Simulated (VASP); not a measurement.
# Ru (a cell with a defect) in VASP: further runs, part 2 of 2

VASP 6.6.1.

### 3 Single point, PBE

The input, INCAR:

```
ALGO = Normal
EDIFF = 1E-6
ENCUT = 400
GGA = PE
GGA_COMPAT = False
ISIF = 2
ISMEAR = -1
LASPH = True
LCHARG = False
LREAL = False
LWAVE = False
NBANDS = 118
NELM = 120
PREC = Accurate
SIGMA = 0.5
```

The input, KPOINTS:

```
k-points
0
Gamma
  4 4 2
```

The input, POSCAR:

```
Ru
1.0
    5.4830553700      0.0000000600      0.0000000000
   -2.7415277300      4.7484652100      0.0000000000
    0.0000000000      0.0000000000      8.7086425000
Ru
15
Direct
    0.1692271016      0.3296547243      0.1325293810
    0.2891496979      0.2067419554      0.4328782586
    0.3290100019      0.1693081753      0.8651945467
    0.1670853971      0.8411709496      0.1205735567
    0.3255819543      0.6874155830      0.3702272771
    0.1704649538      0.8076251631      0.6291434055
    0.3327937202      0.6557775707      0.8762636657
    0.6578842512      0.3319082884      0.1200304181
    0.8108411075      0.1734006495      0.3701410409
    0.6884830842      0.3279743854      0.6291270999
    0.8437987841      0.1667064861      0.8759451315
    0.6646432830      0.8348162585      0.1222978208
    0.8272918179      0.6705122202      0.3742583302
    0.6691067821      0.8313833597      0.6233041487
    0.8354128230      0.6637422431      0.8735198396
```

Potentials or basis: VASP PAW PBE potentials, release 64 (Ru_pv).

Started as:

```console
$ cat potpaw_PBE.64/Ru_pv/POTCAR > POTCAR
$ mpirun -np 1 vasp_std > vasp.out
```

OUTCAR:

```text
EDIFF = 1E-6
   ENCUT = 400
   GGA = PE
   ISIF = 2
   ISMEAR = -1
   LASPH = True
   LREAL = False
   NELM = 120
   PREC = Accurate

 ion  position               nearest neighbor table
   1  0.169  0.330  0.133-   4 2.67   8 2.68   5 2.68   9 2.68   7 2.72  11 2.72  12 2.74  12 2.74
                             3 2.78   8 2.81   4 2.81   2 2.86
   2  0.289  0.207  0.433-  10 2.59   6 2.59   9 2.59   5 2.60  13 2.81  13 2.82   1 2.86   5 3.00
                             9 3.01   4 3.24   8 3.25
   3  0.329  0.169  0.865-  11 2.65   7 2.66  10 2.67   6 2.68   8 2.71   4 2.72  15 2.74  15 2.75
                             1 2.78   7 2.83  11 2.83
   4  0.167  0.841  0.121-   5 2.63  15 2.67   1 2.67   8 2.69   7 2.70   3 2.72  13 2.74  12 2.74
                            12 2.75   8 2.79   1 2.81   2 3.24
   5  0.326  0.687  0.370-   2 2.60   6 2.61   4 2.63   9 2.66   1 2.68  13 2.69  12 2.70  14 2.75
                            13 2.80   9 2.82   2 3.00
   6  0.170  0.808  0.629-   2 2.59   5 2.61   7 2.62  10 2.64  15 2.66  14 2.67   3 2.68  13 2.76
                            14 2.82  10 2.85
   7  0.333  0.656  0.876-   6 2.62   3 2.66  12 2.66  11 2.68   4 2.70   1 2.72  14 2.72  15 2.73
                            15 2.75  11 2.80   3 2.83
   8  0.658  0.332  0.120-   9 2.63  15 2.66   1 2.68   4 2.69  11 2.70   3 2.71  13 2.74  12 2.74
                            12 2.74   4 2.79   1 2.81   2 3.25
   9  0.811  0.173  0.370-   2 2.59  10 2.61   8 2.63   5 2.66  13 2.68   1 2.68  12 2.69  14 2.74
                            13 2.80   5 2.82   2 3.01
  10  0.688  0.328  0.629-   2 2.59   9 2.61  11 2.62   6 2.64  15 2.66  14 2.67   3 2.67  13 2.76
                            14 2.82   6 2.85
  11  0.844  0.167  0.876-  10 2.62   3 2.65  12 2.66   7 2.68   8 2.70  14 2.72   1 2.72  15 2.74
                            15 2.75   7 2.80   3 2.83
  12  0.665  0.835  0.122-   7 2.66  11 2.66  13 2.69   9 2.69   5 2.70  15 2.71   4 2.74   8 2.74
                             1 2.74   8 2.74   1 2.74   4 2.75
  13  0.827  0.671  0.374-  14 2.65   9 2.68   5 2.69  12 2.69   4 2.74   8 2.74  10 2.76   6 2.76
                             5 2.80   9 2.80   2 2.81   2 2.82
  14  0.669  0.831  0.623-  13 2.65  10 2.67   6 2.67  15 2.69  11 2.72   7 2.72   9 2.74   5 2.75
                            10 2.82   6 2.82
  15  0.835  0.664  0.874-   6 2.66  10 2.66   8 2.66   4 2.67  14 2.69  12 2.71   7 2.73  11 2.74
[... 203 lines left out ...]

  energy without entropy =     -127.63207829  energy(sigma->0) =     -134.55561226

 E-fermi :  11.0998     XC(G=0): -13.3798

 val. band max:       11.0984731843   @ k =   0.5000   0.5000   0.5000
 cond. band min:      11.1028156612   @ k =   0.5000   0.0000   0.5000
 fundamental gap:      0.0043424768
 Fermi energy:        11.0998266014

 k-point     1 :       0.0000    0.0000    0.0000
  band No.  band energies     occupation
      1     -32.3473      2.00000
      2     -32.2767      2.00000
      3     -32.2620      2.00000
      4     -32.2599      2.00000
      5     -32.2173      2.00000
      6     -32.2052      2.00000
[... 2389 lines left out ...]
    116      11.9298      0.31953
    117      11.9887      0.28914
 [bands above 117 left out]

------------------------ aborting loop because EDIFF is reached ----------------------------------------

  FORCE on cell =-STRESS in cart. coord.  units (eV):
  Direction    XX          YY          ZZ          XY          YZ          ZX
  --------------------------------------------------------------------------------------
  -------------------------------------------------------------------------------------
  Total       -7.1080263     -8.3138787     -8.9121761     -1.0489851     -1.0098250      1.7541749
  in kB      -50.2265389    -58.7472999    -62.9749719     -7.4123093     -7.1355974     12.3953024
  external PRESSURE =     -57.3162702 kB  Pullay stress =       0.0000000 kB

 VOLUME and BASIS-vectors are now :
 -----------------------------------------------------------------------------
  energy-cutoff  :      400.00
  volume of cell :      226.74
      direct lattice vectors                 reciprocal lattice vectors
     5.483055370  0.000000060  0.000000000     0.182380065  0.105297182  0.000000000
    -2.741527730  4.748465210  0.000000000    -0.000000002  0.210594360  0.000000000
     0.000000000  0.000000000  8.708642500     0.000000000  0.000000000  0.114828459

 POSITION                                       TOTAL-FORCE (eV/Angst)
 -----------------------------------------------------------------------------------
      0.02412      1.56535      1.15415        -0.068887      0.044499     -0.034421
      1.01864      0.98171      3.76978         0.618937     -0.340594     -1.025837
      1.33982      0.80395      7.53467        -0.008879      0.008693      0.195133
     -1.38996      3.99427      1.05003        -0.031196      0.008007      0.099936
     -0.09938      3.26417      3.22418         0.038352     -0.111265      0.137876
     -1.27946      3.83498      5.47898        -0.172194      0.130506      0.039199
      0.02689      3.11394      7.63107        -0.042644      0.016085      0.017114
      2.69728      1.57605      1.04530        -0.024186      0.022406      0.109521
      3.97050      0.82339      3.22343         0.110244      0.019976      0.138566
      2.87584      1.55738      5.47884        -0.178621      0.080980      0.040354
      4.16956      0.79160      7.62829        -0.047269      0.029292      0.018936
      1.35560      3.96410      1.06505        -0.030198      0.011922      0.072344
      2.69786      3.18390      3.25928        -0.021856      0.006841      0.067226
      1.38949      3.94779      5.42813        -0.104632      0.055979      0.089901
      2.76095      3.15176      7.60717        -0.036969      0.016674      0.034151
 -----------------------------------------------------------------------------------
    total drift:                               -0.000122     -0.000097      0.000558

  FREE ENERGIE OF THE ION-ELECTRON SYSTEM (eV)
  ---------------------------------------------------
  free  energy   TOTEN  =      -141.4791462391 eV

  energy  without entropy=     -127.6320782888  energy(sigma->0) =     -134.55561226
```

OSZICAR:

```text
N       E                     dE             d eps       ncg     rms          rms(c)
DAV:   1     0.244701133991E+04    0.24470E+04   -0.11153E+05  4952   0.162E+03
DAV:   2    -0.171718623838E+02   -0.24642E+04   -0.24096E+04  4872   0.555E+02
DAV:   3    -0.140844073471E+03   -0.12367E+03   -0.11806E+03  6878   0.107E+02
[... 42 lines left out ...]
DAV:  46    -0.141479142096E+03   -0.14186E-05   -0.14201E-05  2648   0.143E-04    0.136E-02
DAV:  47    -0.141479143260E+03   -0.11647E-05   -0.11669E-05  2630   0.114E-04    0.138E-02
DAV:  48    -0.141479144290E+03   -0.10295E-05   -0.10299E-05  2630   0.115E-04    0.139E-02
DAV:  49    -0.141479145315E+03   -0.10248E-05   -0.10298E-05  2612   0.118E-04    0.141E-02
DAV:  50    -0.141479146239E+03   -0.92436E-06   -0.92192E-06  2612   0.135E-04
   1 F= -.14147915E+03 E0= -.13455561E+03  d E =-.138471E+02
```

stdout:

```text
POSCAR found type information on POSCAR Ru
 POSCAR found :  1 types and      15 ions
 scaLAPACK will be used
 LDA part: xc-table for (Slater+PW92), standard interpolation
 POSCAR, INCAR and KPOINTS ok, starting setup
 FFT: planning ... GRIDC
[... 16 lines left out ...]
|     the parameter NBANDS in file INCAR to ensure that the highest band      |
|     is unoccupied at all k-points. It is always recommended to include      |
|     a few unoccupied bands to accelerate the convergence of                 |
|     molecular-dynamics runs (even for insulators or semiconductors),        |
|     since the presence of unoccupied bands improves wavefunction            |
|     prediction and helps to suppress 'band-crossings'.                      |
|                                                                             |
 -----------------------------------------------------------------------------
```

Wall time 22 min (1 thread of AMD EPYC 7R43 (Zen 3), shared host); peak memory 0.4 GiB.

What came out:

* Free energy: -141.4791 eV
* Pressure: -5.7 GPa
* Largest force: 1.246 eV/Å
* Band gap on the k mesh: zero (bands 105 and 106 overlap by 1.11 eV)

Forces in eV/Å, atoms in the order of the input:
```
Ru  -0.069  0.044 -0.034
Ru   0.619 -0.341 -1.026
Ru  -0.009  0.009  0.195
Ru  -0.031  0.008  0.100
Ru   0.038 -0.111  0.138
Ru  -0.172  0.131  0.039
Ru  -0.043  0.016  0.017
Ru  -0.024  0.022  0.110
Ru   0.110  0.020  0.139
Ru  -0.179  0.081  0.040
Ru  -0.047  0.029  0.019
Ru  -0.030  0.012  0.072
Ru  -0.022  0.007  0.067
Ru  -0.105  0.056  0.090
Ru  -0.037  0.017  0.034
```

Levels at points of the mesh, in eV from the Fermi level:
| k point | band 104 | band 105 | band 106 | band 107 | band 108 | band 109 |
| --- | --- | --- | --- | --- | --- | --- |
| (0.00, 0.00, 0.00) | 0.39 | 0.43 | 0.60 | 0.67 | 0.92 | 0.94 |
| (0.50, 0.00, 0.00) | -0.42 | -0.39 | -0.28 | -0.15 | -0.08 | 0.05 |
| (0.00, 0.50, 0.00) | -0.42 | -0.39 | -0.27 | -0.16 | -0.08 | 0.04 |
| (0.50, 0.50, 0.00) | -0.57 | -0.38 | -0.38 | -0.27 | -0.16 | 0.08 |
| (0.00, 0.00, 0.50) | 0.69 | 0.73 | 0.78 | 0.85 | 0.92 | 0.95 |
| (0.50, 0.00, 0.50) | -0.39 | -0.26 | -0.20 | -0.15 | -0.08 | 0.00 |
| (0.00, 0.50, 0.50) | -0.39 | -0.26 | -0.20 | -0.14 | -0.09 | 0.01 |
| (0.50, 0.50, 0.50) | -0.60 | -0.38 | -0.35 | 0.00 | 0.06 | 0.08 |

Caveat: the k points lie up to 0.36 Å⁻¹ apart, too coarse for converged energies and pressures of a metal; so wide a smearing shifts energies and pressures.

Follow-up:

The output of the VASP run above holds a warning:

```
Your highest band is occupied at some k-points! Unless you are
performing a calculation for an insulator or semiconductor, without
unoccupied bands, you have included TOO FEW BANDS!! Please increase
the parameter NBANDS in file INCAR to ensure that the highest band
is unoccupied at all k-points. It is always recommended to include
a few unoccupied bands to accelerate the convergence of
molecular-dynamics runs (even for insulators or semiconductors),
since the presence of unoccupied bands improves wavefunction
prediction and helps to suppress 'band-crossings'.
```

With 118 bands the highest one wasn't always empty. A run without an empty band can't tell whether further states should be occupied, and if they should, its results are off.

The run was repeated with this line in the INCAR, all else as before:

```
NBANDS = 166
```

The warning no longer appears.

|  | first run | second run |
| --- | --- | --- |
| energy per atom, σ → 0 (eV) | -8.9704 | -8.9465 |
| pressure (GPa) | -5.73 | -4.56 |
| largest force on an atom, counting any that are held fixed (eV/Å) | 1.246 | 1.240 |

With the change the energy per atom rises by 0.0239 eV and the pressure rises by 1.17 GPa. As far as this setting goes, the second run's values are the better ones. The other settings and the input cell are as before, and weren't tested.

Both runs used VASP 6.6.1, the later one in a build with local bug fixes that don't change this comparison. The second took 9.0 min on one core of an Intel Xeon 6975P-C, on a shared host.
